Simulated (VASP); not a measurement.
# GW-BSE spectrum of NaCl, part 2 of 4

Wanted: the lowest vertical excitons of NaCl and its absorption. The cell is of the rock-salt type, one of the forms listed for this formula. The start is a cell from a database of measured crystal structures.

VASP 6.6.1, plane waves and PAW; the level of theory is named at each step.

So far. Step 2 (Ground state): The cell has a gap of 5.16 eV on mesh and path. Step 3 (Empty bands): WAVECAR now holds 104 bands for 16 electrons. Its independent-particle dielectric tensor has xx, yy, zz = 2.8, 2.8, 2.8 on this mesh, which isn't tested for convergence in mesh or bands and lacks local fields.

The database entry behind the starting cell differs from later determinations by our own check (an axis about 0.4 % short against later determinations), so it need not match the best structure at ambient conditions.

### Step 4. G0W0

This step: G0W0 on PBE; plane waves and PAW (Cl_GW, Na_sv_GW) (VASP 6.6.1).

One pass of GW corrects the levels to first order, with G and W from the starting orbitals. LWAVE keeps the quasiparticle levels in WAVECAR, and the W files hold the screened interaction for the next step.

Contents of INCAR:

```
SYSTEM = NaCl
PREC = Accurate
ENCUT = 400
ISMEAR = 0
SIGMA = 0.01
LREAL = .FALSE.
GGA = PE
NBANDS = 104
ALGO = EVGW0
NELMGW = 1
ENCUTGW = 100
NOMEGA = 48
PRECFOCK = Fast
NBANDSGW = 16
LWAVE = .TRUE.
LCHARG = .FALSE.
```

Contents of POSCAR:

```
NaCl
1.0
    0.0000000000      2.8100000000      2.8100000000
    2.8100000000      0.0000000000      2.8100000000
    2.8100000000      2.8100000000      0.0000000000
Cl Na
1 1
Direct
    0.5000000000      0.5000000000      0.5000000000
    0.0000000000      0.0000000000      0.0000000000
```

Contents of KPOINTS:

```
Automatic mesh
0
Gamma
10 10 10
0 0 0
```

The projector-augmented-wave data sets are Cl_GW and Na_sv_GW (PBE family, release 64).

Started as:

```
> mpirun -np 8 vasp_std
```

Log:

```text
[banner, memory and clock lines left out]
running    8 mpi-ranks, on    1 nodes
 distrk:  each k-point on    8 cores,    1 groups
 distr:  one band on    1 cores,    8 groups

 POSCAR found type information on POSCAR ClNa
 POSCAR found :  2 types and       2 ions
 [... a notice as in an earlier step ...]

|                                                                             |
|           W    W    AA    RRRRR   N    N  II  N    N   GGGG   !!!           |
|           W    W   A  A   R    R  NN   N  II  NN   N  G    G  !!!           |
|           W    W  A    A  R    R  N N  N  II  N N  N  G       !!!           |
|           W WW W  AAAAAA  RRRRR   N  N N  II  N  N N  G  GGG   !            |
|           WW  WW  A    A  R   R   N   NN  II  N   NN  G    G                |
|           W    W  A    A  R    R  N    N  II  N    N   GGGG   !!!           |
|                                                                             |
|     The default for ENCUTGWSOFT is different in this version of VASP.       |
|     please manually set ENCUTGWSOFT =100 in the INCAR file.                 |
|                                                                             |

 LDA part: xc-table for (Slater+PW92), standard interpolation
 found WAVECAR, reading the header
 POSCAR, INCAR and KPOINTS ok, starting setup
 FFT: planning ... GRIDC
 FFT: planning ... GRID_SOFT
 FFT: planning ... GRID
 reading WAVECAR
 the WAVECAR file was read successfully
 initial charge from wavefunction
 available memory per node:     40.64 GB, setting MAXMEM to     41613

 The Fermi energy was updated, please check that it is located mid-gap
 values below the HOMO (VB) or above the LUMO (CB) will cause erroneous energies
 E-fermi :   1.7024

 calculate exact exchange contribution
 the WAVEDER file was read successfully
energies w=
    0.000    0.000    1.597    0.000    3.187    0.000    4.767    0.000
    6.331    0.000    7.876    0.000    9.397    0.000   10.894    0.000
   12.365    0.000   13.811    0.000   15.232    0.000   16.630    0.000
   18.008    0.000   19.367    0.000   20.711    0.000   22.045    0.000
   23.372    0.000   24.695    0.000   26.021    0.000   27.353    0.000
   28.697    0.000   30.059    0.000   31.445    0.000   32.862    0.000
   34.317    0.000   35.818    0.000   37.376    0.000   38.999    0.000
   40.702    0.000   42.497    0.000   44.402    0.000   46.435    0.000
   48.621    0.000   50.987    0.000   53.567    0.000   56.405    0.000
   59.552    0.000   63.075    0.000   67.060    0.000   71.620    0.000
   76.902    0.000   83.109    0.000   90.523    0.000   99.545    0.000
  110.777    0.000  125.146    0.000  144.175    0.000  170.541    0.000
 responsefunction array rank=     120
 LDA part: xc-table for (Slater+PW92), standard interpolation

 min. memory requirement per mpi rank    803.7 MB, per node   6429.7 MB

 allocating   6 responsefunctions rank=   120
 shmem allocating  48 responsefunctions rank=   120
 response function shared by NCSHMEM nodes    1
 Doing            6  frequencies on each core in blocks of           48
NQ=   1    0.0000    0.0000    0.0000,
|.........|.........|.........|.........|.........|.........|.........|.........
 performed       1692000 updates of chi_q(r,r)
 total number of BLAS operations        172.88 Gflops
NQ=   2    0.1000    0.0000    0.0000,
|.........|.........|.........|.........|.........|.........|.........|.........
 performed       4399000 updates of chi_q(r,r)
 total number of BLAS operations        420.86 Gflops
NQ=   3    0.2000    0.0000    0.0000,
|.........|.........|.........|.........|.........|.........|.........|.........
 performed       7106000 updates of chi_q(r,r)
 total number of BLAS operations        655.14 Gflops
NQ=   4    0.3000    0.0000    0.0000,
|.........|.........|.........|.........|.........|.........|.........|.........
 performed       9813000 updates of chi_q(r,r)
 total number of BLAS operations        863.16 Gflops
NQ=   5    0.4000    0.0000    0.0000,
|.........|.........|.........|.........|.........|.........|.........|.........
 performed      12520000 updates of chi_q(r,r)
 total number of BLAS operations       1075.44 Gflops
NQ=   6    0.5000    0.0000    0.0000,
|.........|.........|.........|.........|.........|.........|.........|.........
 performed      14655000 updates of chi_q(r,r)
 total number of BLAS operations       1274.67 Gflops
NQ=   7    0.1000    0.1000    0.0000,
|.........|.........|.........|.........|.........|.........|.........|.........
 performed      17092000 updates of chi_q(r,r)
 total number of BLAS operations       1506.38 Gflops
NQ=   8    0.2000    0.1000    0.0000,
|.........|.........|.........|.........|.........|.........|.........|.........
 performed      21157000 updates of chi_q(r,r)
 total number of BLAS operations       1844.74 Gflops
NQ=   9    0.3000    0.1000    0.0000,
|.........|.........|.........|.........|.........|.........|.........|.........
 performed      25222000 updates of chi_q(r,r)
 total number of BLAS operations       2176.50 Gflops
NQ=  10    0.4000    0.1000    0.0000,
|.........|.........|.........|.........|.........|.........|.........|.........
 performed      29287000 updates of chi_q(r,r)
 total number of BLAS operations       2508.26 Gflops
NQ=  11    0.5000    0.1000    0.0000,
|.........|.........|.........|.........|.........|.........|.........|.........
 performed      33352000 updates of chi_q(r,r)
 total number of BLAS operations       2840.02 Gflops
NQ=  12   -0.4000    0.1000    0.0000,
|.........|.........|.........|.........|.........|.........|.........|.........
 performed      37417000 updates of chi_q(r,r)
 total number of BLAS operations       3185.05 Gflops
NQ=  13   -0.3000    0.1000    0.0000,
|.........|.........|.........|.........|.........|.........|.........|.........
 performed      41482000 updates of chi_q(r,r)
 total number of BLAS operations       3510.27 Gflops
NQ=  14   -0.2000    0.1000    0.0000,
|.........|.........|.........|.........|.........|.........|.........|.........
 performed      45547000 updates of chi_q(r,r)
 total number of BLAS operations       3862.03 Gflops
NQ=  15   -0.1000    0.1000    0.0000,
|.........|.........|.........|.........|.........|.........|.........|.........
 performed      48707000 updates of chi_q(r,r)
 total number of BLAS operations       4140.75 Gflops
NQ=  16    0.2000    0.2000    0.0000,
|.........|.........|.........|.........|.........|.........|.........|.........
 performed      51144000 updates of chi_q(r,r)
 total number of BLAS operations       4339.70 Gflops
NQ=  17    0.3000    0.2000    0.0000,
|.........|.........|.........|.........|.........|.........|.........|.........
 performed      55209000 updates of chi_q(r,r)
 total number of BLAS operations       4645.70 Gflops
NQ=  18    0.4000    0.2000    0.0000,
|.........|.........|.........|.........|.........|.........|.........|.........
 performed      59274000 updates of chi_q(r,r)
 total number of BLAS operations       4951.71 Gflops
NQ=  19    0.5000    0.2000    0.0000,
|.........|.........|.........|.........|.........|.........|.........|.........
 performed      63339000 updates of chi_q(r,r)
 total number of BLAS operations       5270.46 Gflops
NQ=  20   -0.4000    0.2000    0.0000,
|.........|.........|.........|.........|.........|.........|.........|.........
 performed      67404000 updates of chi_q(r,r)
 total number of BLAS operations       5602.22 Gflops
NQ=  21   -0.3000    0.2000    0.0000,
|.........|.........|.........|.........|.........|.........|.........|.........
 performed      71469000 updates of chi_q(r,r)
 total number of BLAS operations       5920.97 Gflops
NQ=  22   -0.2000    0.2000    0.0000,
|.........|.........|.........|.........|.........|.........|.........|.........
 performed      74629000 updates of chi_q(r,r)
 total number of BLAS operations       6168.74 Gflops
NQ=  23    0.3000    0.3000    0.0000,
|.........|.........|.........|.........|.........|.........|.........|.........
 performed      77066000 updates of chi_q(r,r)
 total number of BLAS operations       6363.77 Gflops
NQ=  24    0.4000    0.3000    0.0000,
|.........|.........|.........|.........|.........|.........|.........|.........
 performed      81131000 updates of chi_q(r,r)
 total number of BLAS operations       6708.80 Gflops
NQ=  25    0.5000    0.3000    0.0000,
|.........|.........|.........|.........|.........|.........|.........|.........
 performed      85196000 updates of chi_q(r,r)
 total number of BLAS operations       7047.16 Gflops
NQ=  26   -0.4000    0.3000    0.0000,
|.........|.........|.........|.........|.........|.........|.........|.........
 performed      89261000 updates of chi_q(r,r)
 total number of BLAS operations       7378.92 Gflops
NQ=  27   -0.3000    0.3000    0.0000,
|.........|.........|.........|.........|.........|.........|.........|.........
 performed      92421000 updates of chi_q(r,r)
 total number of BLAS operations       7636.81 Gflops
NQ=  28    0.4000    0.4000    0.0000,
|.........|.........|.........|.........|.........|.........|.........|.........
 performed      94858000 updates of chi_q(r,r)
 total number of BLAS operations       7831.84 Gflops
NQ=  29    0.5000    0.4000    0.0000,
|.........|.........|.........|.........|.........|.........|.........|.........
 performed      98923000 updates of chi_q(r,r)
 total number of BLAS operations       8163.60 Gflops
NQ=  30   -0.4000    0.4000    0.0000,
|.........|.........|.........|.........|.........|.........|.........|.........
 performed     102083000 updates of chi_q(r,r)
 total number of BLAS operations       8426.62 Gflops
NQ=  31    0.5000    0.5000    0.0000,
|.........|.........|.........|.........|.........|.........|.........|.........
 performed     104081000 updates of chi_q(r,r)
 total number of BLAS operations       8561.94 Gflops
NQ=  32    0.3000    0.2000    0.1000,
|.........|.........|.........|.........|.........|.........|.........|.........
 performed     108186000 updates of chi_q(r,r)
 total number of BLAS operations       8864.61 Gflops
NQ=  33    0.4000    0.2000    0.1000,
|.........|.........|.........|.........|.........|.........|.........|.........
 performed     113050000 updates of chi_q(r,r)
 total number of BLAS operations       9253.73 Gflops
NQ=  34    0.5000    0.2000    0.1000,
|.........|.........|.........|.........|.........|.........|.........|.........
 performed     117914000 updates of chi_q(r,r)
 total number of BLAS operations       9635.11 Gflops
NQ=  35   -0.4000    0.2000    0.1000,
|.........|.........|.........|.........|.........|.........|.........|.........
 performed     121659000 updates of chi_q(r,r)
 total number of BLAS operations       9934.77 Gflops
NQ=  36    0.4000    0.3000    0.1000,
|.........|.........|.........|.........|.........|.........|.........|.........
 performed     125764000 updates of chi_q(r,r)
 total number of BLAS operations      10237.44 Gflops
NQ=  37    0.5000    0.3000    0.1000,
|.........|.........|.........|.........|.........|.........|.........|.........
 performed     130628000 updates of chi_q(r,r)
 total number of BLAS operations      10650.26 Gflops
NQ=  38   -0.4000    0.3000    0.1000,
|.........|.........|.........|.........|.........|.........|.........|.........
 performed     135492000 updates of chi_q(r,r)
 total number of BLAS operations      11055.10 Gflops
NQ=  39   -0.3000    0.3000    0.1000,
|.........|.........|.........|.........|.........|.........|.........|.........
 performed     140356000 updates of chi_q(r,r)
 total number of BLAS operations      11444.22 Gflops
NQ=  40   -0.2000    0.3000    0.1000,
|.........|.........|.........|.........|.........|.........|.........|.........
 performed     144075000 updates of chi_q(r,r)
 total number of BLAS operations      11741.75 Gflops
NQ=  41    0.5000    0.4000    0.1000,
|.........|.........|.........|.........|.........|.........|.........|.........
 performed     148180000 updates of chi_q(r,r)
 total number of BLAS operations      12083.44 Gflops
NQ=  42   -0.4000    0.4000    0.1000,
|.........|.........|.........|.........|.........|.........|.........|.........
 performed     153044000 updates of chi_q(r,r)
 total number of BLAS operations      12496.26 Gflops
NQ=  43   -0.3000    0.4000    0.1000,
|.........|.........|.........|.........|.........|.........|.........|.........
 performed     156763000 updates of chi_q(r,r)
 total number of BLAS operations      12787.87 Gflops
NQ=  44   -0.4000    0.5000    0.1000,
|.........|.........|.........|.........|.........|.........|.........|.........
 performed     159923000 updates of chi_q(r,r)
 total number of BLAS operations      13061.30 Gflops
NQ=  45   -0.4000    0.4000    0.2000,
|.........|.........|.........|.........|.........|.........|.........|.........
 performed     164028000 updates of chi_q(r,r)
 total number of BLAS operations      13423.38 Gflops
NQ=  46   -0.3000    0.4000    0.2000,
|.........|.........|.........|.........|.........|.........|.........|.........
 performed     167773000 updates of chi_q(r,r)
 total number of BLAS operations      13735.15 Gflops
NQ=  47   -0.3000    0.5000    0.2000,
|.........|.........|.........|.........|.........|.........|.........|.........
 performed     170933000 updates of chi_q(r,r)
 total number of BLAS operations      14008.59 Gflops
 resolving degeneracies of screened two electron integrals

 calculate QP shifts <psi_nk| G(iteration)W_0 |psi_nk>: iteration 1
 writing wavefunctions
 entering main loop
```

The job ended after 18 min (8 MPI ranks of Intel Xeon 6975P-C (Granite Rapids), shared host; peak memory 6.2 GiB; 2.2 h of CPU time).

Parts of OUTCAR (step 4):

```text
The static configuration has the point symmetry O_h .

 Found     47 irreducible k-points:

   k-points           NKPTS =     47   k-points in BZ     NKDIM =   1000   number of bands    NBANDS=    104

   NELECT =      16.0000    total number of electrons

 E-fermi :   1.7024

 QP shifts <psi_nk| G(iteration)W_0 |psi_nk>: iteration 1
 for sc-GW calculations column KS-energies equals QP-energies in previous step
 and V_xc(KS)=  KS-energies - (<T + V_ion + V_H > + <T+V_H+V_ion>^1  + <V_x>^1)
 k-point   1 :       0.0000    0.0000    0.0000
  band No.  KS-energies  QP-energies   sigma(KS)   V_xc(KS)     V^pw_x(r,r')   Z            occupation Imag(sigma)
    ...
      5     -13.5585     -14.9447     -16.9072     -14.9637     -24.2365       0.7132       2.0000       1.6847
      6      -0.8754      -2.6632     -16.7731     -14.5356     -18.8561       0.7990       2.0000       0.1849
      7      -0.8754      -2.6632     -16.7731     -14.5356     -18.8561       0.7990       2.0000       0.1849
      8      -0.8754      -2.6632     -16.7731     -14.5356     -18.8561       0.7990       2.0000       0.1849
      9       4.2803       5.2253      -7.0604      -8.1647      -4.1364       0.8557       0.0000      -0.1487
     10      10.1739      11.4790      -6.7616      -8.3076      -3.5289       0.8442       0.0000      -0.1956
     11      10.1739      11.4790      -6.7616      -8.3076      -3.5289       0.8442       0.0000      -0.1956
     12      10.1739      11.4790      -6.7616      -8.3076      -3.5289       0.8442       0.0000      -0.1956
    ...

 k-point   2 :       0.1000    0.0000    0.0000
  band No.  KS-energies  QP-energies   sigma(KS)   V_xc(KS)     V^pw_x(r,r')   Z            occupation Imag(sigma)
    ...
      5     -13.5273     -14.9108     -16.9455     -15.0069     -24.2693       0.7137       2.0000       1.6743
      6      -1.1253      -2.9429     -16.4155     -14.1310     -18.4895       0.7956       2.0000       0.1892
      7      -0.9026      -2.6970     -16.7446     -14.4984     -18.8315       0.7988       2.0000       0.1856
      8      -0.9026      -2.6970     -16.7446     -14.4984     -18.8315       0.7988       2.0000       0.1856
      9       4.6129       5.5854      -7.3243      -8.4657      -4.4025       0.8521       0.0000      -0.1508
     10       9.8062      11.0176      -6.6247      -8.0616      -3.4091       0.8430       0.0000      -0.1974
     11      10.3055      11.6219      -6.8126      -8.3743      -3.5598       0.8429       0.0000      -0.1990
     12      10.3055      11.6219      -6.8126      -8.3743      -3.5598       0.8429       0.0000      -0.1990
    ...

 k-point   3 :       0.2000    0.0000    0.0000
  band No.  KS-energies  QP-energies   sigma(KS)   V_xc(KS)     V^pw_x(r,r')   Z            occupation Imag(sigma)
    ...
      5     -13.4439     -14.8189     -17.0485     -15.1236     -24.3579       0.7144       2.0000       1.6468
      6      -1.6857      -3.5937     -15.8078     -13.4018     -17.9169       0.7931       2.0000       0.2060
      7      -0.9722      -2.7819     -16.6736     -14.4053     -18.7703       0.7978       2.0000       0.1876
      8      -0.9722      -2.7819     -16.6736     -14.4053     -18.7703       0.7978       2.0000       0.1876
      9       5.3680       6.3961      -7.5909      -8.8046      -4.6287       0.8471       0.0000      -0.1587
     10       9.2636      10.4122      -6.7305      -8.0975      -3.5338       0.8403       0.0000      -0.1982
     11      10.4913      11.8565      -7.0507      -8.6754      -3.7672       0.8403       0.0000      -0.2041
     12      10.4913      11.8565      -7.0507      -8.6754      -3.7672       0.8403       0.0000      -0.2041
    ...

[... 7 parts as in an earlier step ...]

[... 5 further parts left out ...]
```

This step gave:

```
quasiparticle gap on the mesh                 : 7.888 eV
smallest direct quasiparticle gap on the mesh : 7.888 eV
gap of the starting orbitals on the mesh      : 5.156 eV
```

GW takes the gap from 5.156 to 7.888 eV. The value holds for 104 bands, ENCUTGW = 100 eV and this mesh, and isn't shown to be converged in them.

### Rerun on a finer frequency grid

VASP gave no warning about it, but the frequency grid of the run of step 4 is coarse. The input set NOMEGA = 48 and nothing else about the grid, which reaches 171 eV with a spacing of 1.50 eV near 10 eV. Unless CSHIFT is set, fewer frequencies also mean a wider broadening of the response, and a wide broadening shifts the quasiparticle levels.

The rerun takes more frequencies, sets the end of the grid's dense part (OMEGAMAX), and fixes CSHIFT so that grid and broadening can be tested one at a time. After a fresh ground state and empty bands, the GW step runs with these changes:

```diff
-NOMEGA = 48
+NOMEGA = 384
+MAXMEM = 1400
+OMEGAMAX = 30
+CSHIFT = 0.2
```

MAXMEM only caps each rank's memory. Started by `mpirun -np 13 vasp_std`, it gives these band edges in OUTCAR:

```text
 k-point   1 :       0.0000    0.0000    0.0000
  band No.  KS-energies  QP-energies   sigma(KS)   V_xc(KS)     V^pw_x(r,r')   Z            occupation Imag(sigma)
    ...
      8      -0.8754      -2.6510     -16.7592     -14.5356     -18.8561       0.7985       2.0000       0.0240
      9       4.2803       5.1917      -7.1051      -8.1647      -4.1364       0.8602       0.0000      -0.0307
```

One finer run alone wouldn't show convergence, so it is part of a series:

| run | NOMEGA | OMEGAMAX (eV) | CSHIFT (eV) | spacing near 10 eV (eV) | gap (eV) | wall time |
| --- | --- | --- | --- | --- | --- | --- |
| first run | 48 | default | default | 1.50 | 7.888 | 18 min |
| the same again | 48 | default | default | 1.50 | 7.888 | 20 min |
| test | 192 | 30 | 0.4 | 0.29 | 7.846 | 19 min |
| test | 192 | 30 | 0.2 | 0.29 | 7.844 | 18 min |
| rerun | 384 | 30 | 0.2 | 0.15 | 7.843 | 19 min |

Doubling the grid from 192 to 384 points moves the gap by 1 meV. Halving the broadening from 0.4 to 0.2 eV moves it by 2 meV. So the frequency integration is now good to about 0.02 eV. The first run was on 8 MPI ranks of Intel Xeon 6975P-C (Granite Rapids), shared host. The new runs used another build of VASP 6.6.1, on 13 MPI ranks of AMD EPYC (Zen 4) in a virtual machine, shared host.

The quasiparticle gap on this mesh is 7.84 eV, not 7.89 eV: the first grid put it 0.05 eV too high. The GW correction to the starting gap is +2.69 eV in place of +2.73 eV. Anything else that rests on VASP's first quasiparticle levels still carries the first grid's error. Convergence in the bands, the response cutoff and the k mesh is a separate matter, which this test doesn't settle.

[end of part 2 of 4]

[Lines on the potential files, build, host, timing and source positions are cut from VASP's logs without a mark.]

[Logs are printed without paths, hosts, clocks, repeated set-up lines and the standing remarks that a program may print on its own settings, such as how far it seeks lower states.]

[Hosts, paths, dates, database ids (printed as entryN), source tags and the programs' standing remarks are cut or masked in the printed files.]

[Pressures printed for these runs are not shown converged in the cutoff: they can be off by several GPa and have the wrong sign.]

[In band tables of VASP the shares of atoms and orbitals are scaled to a sum of 1 inside the atoms' spheres.]
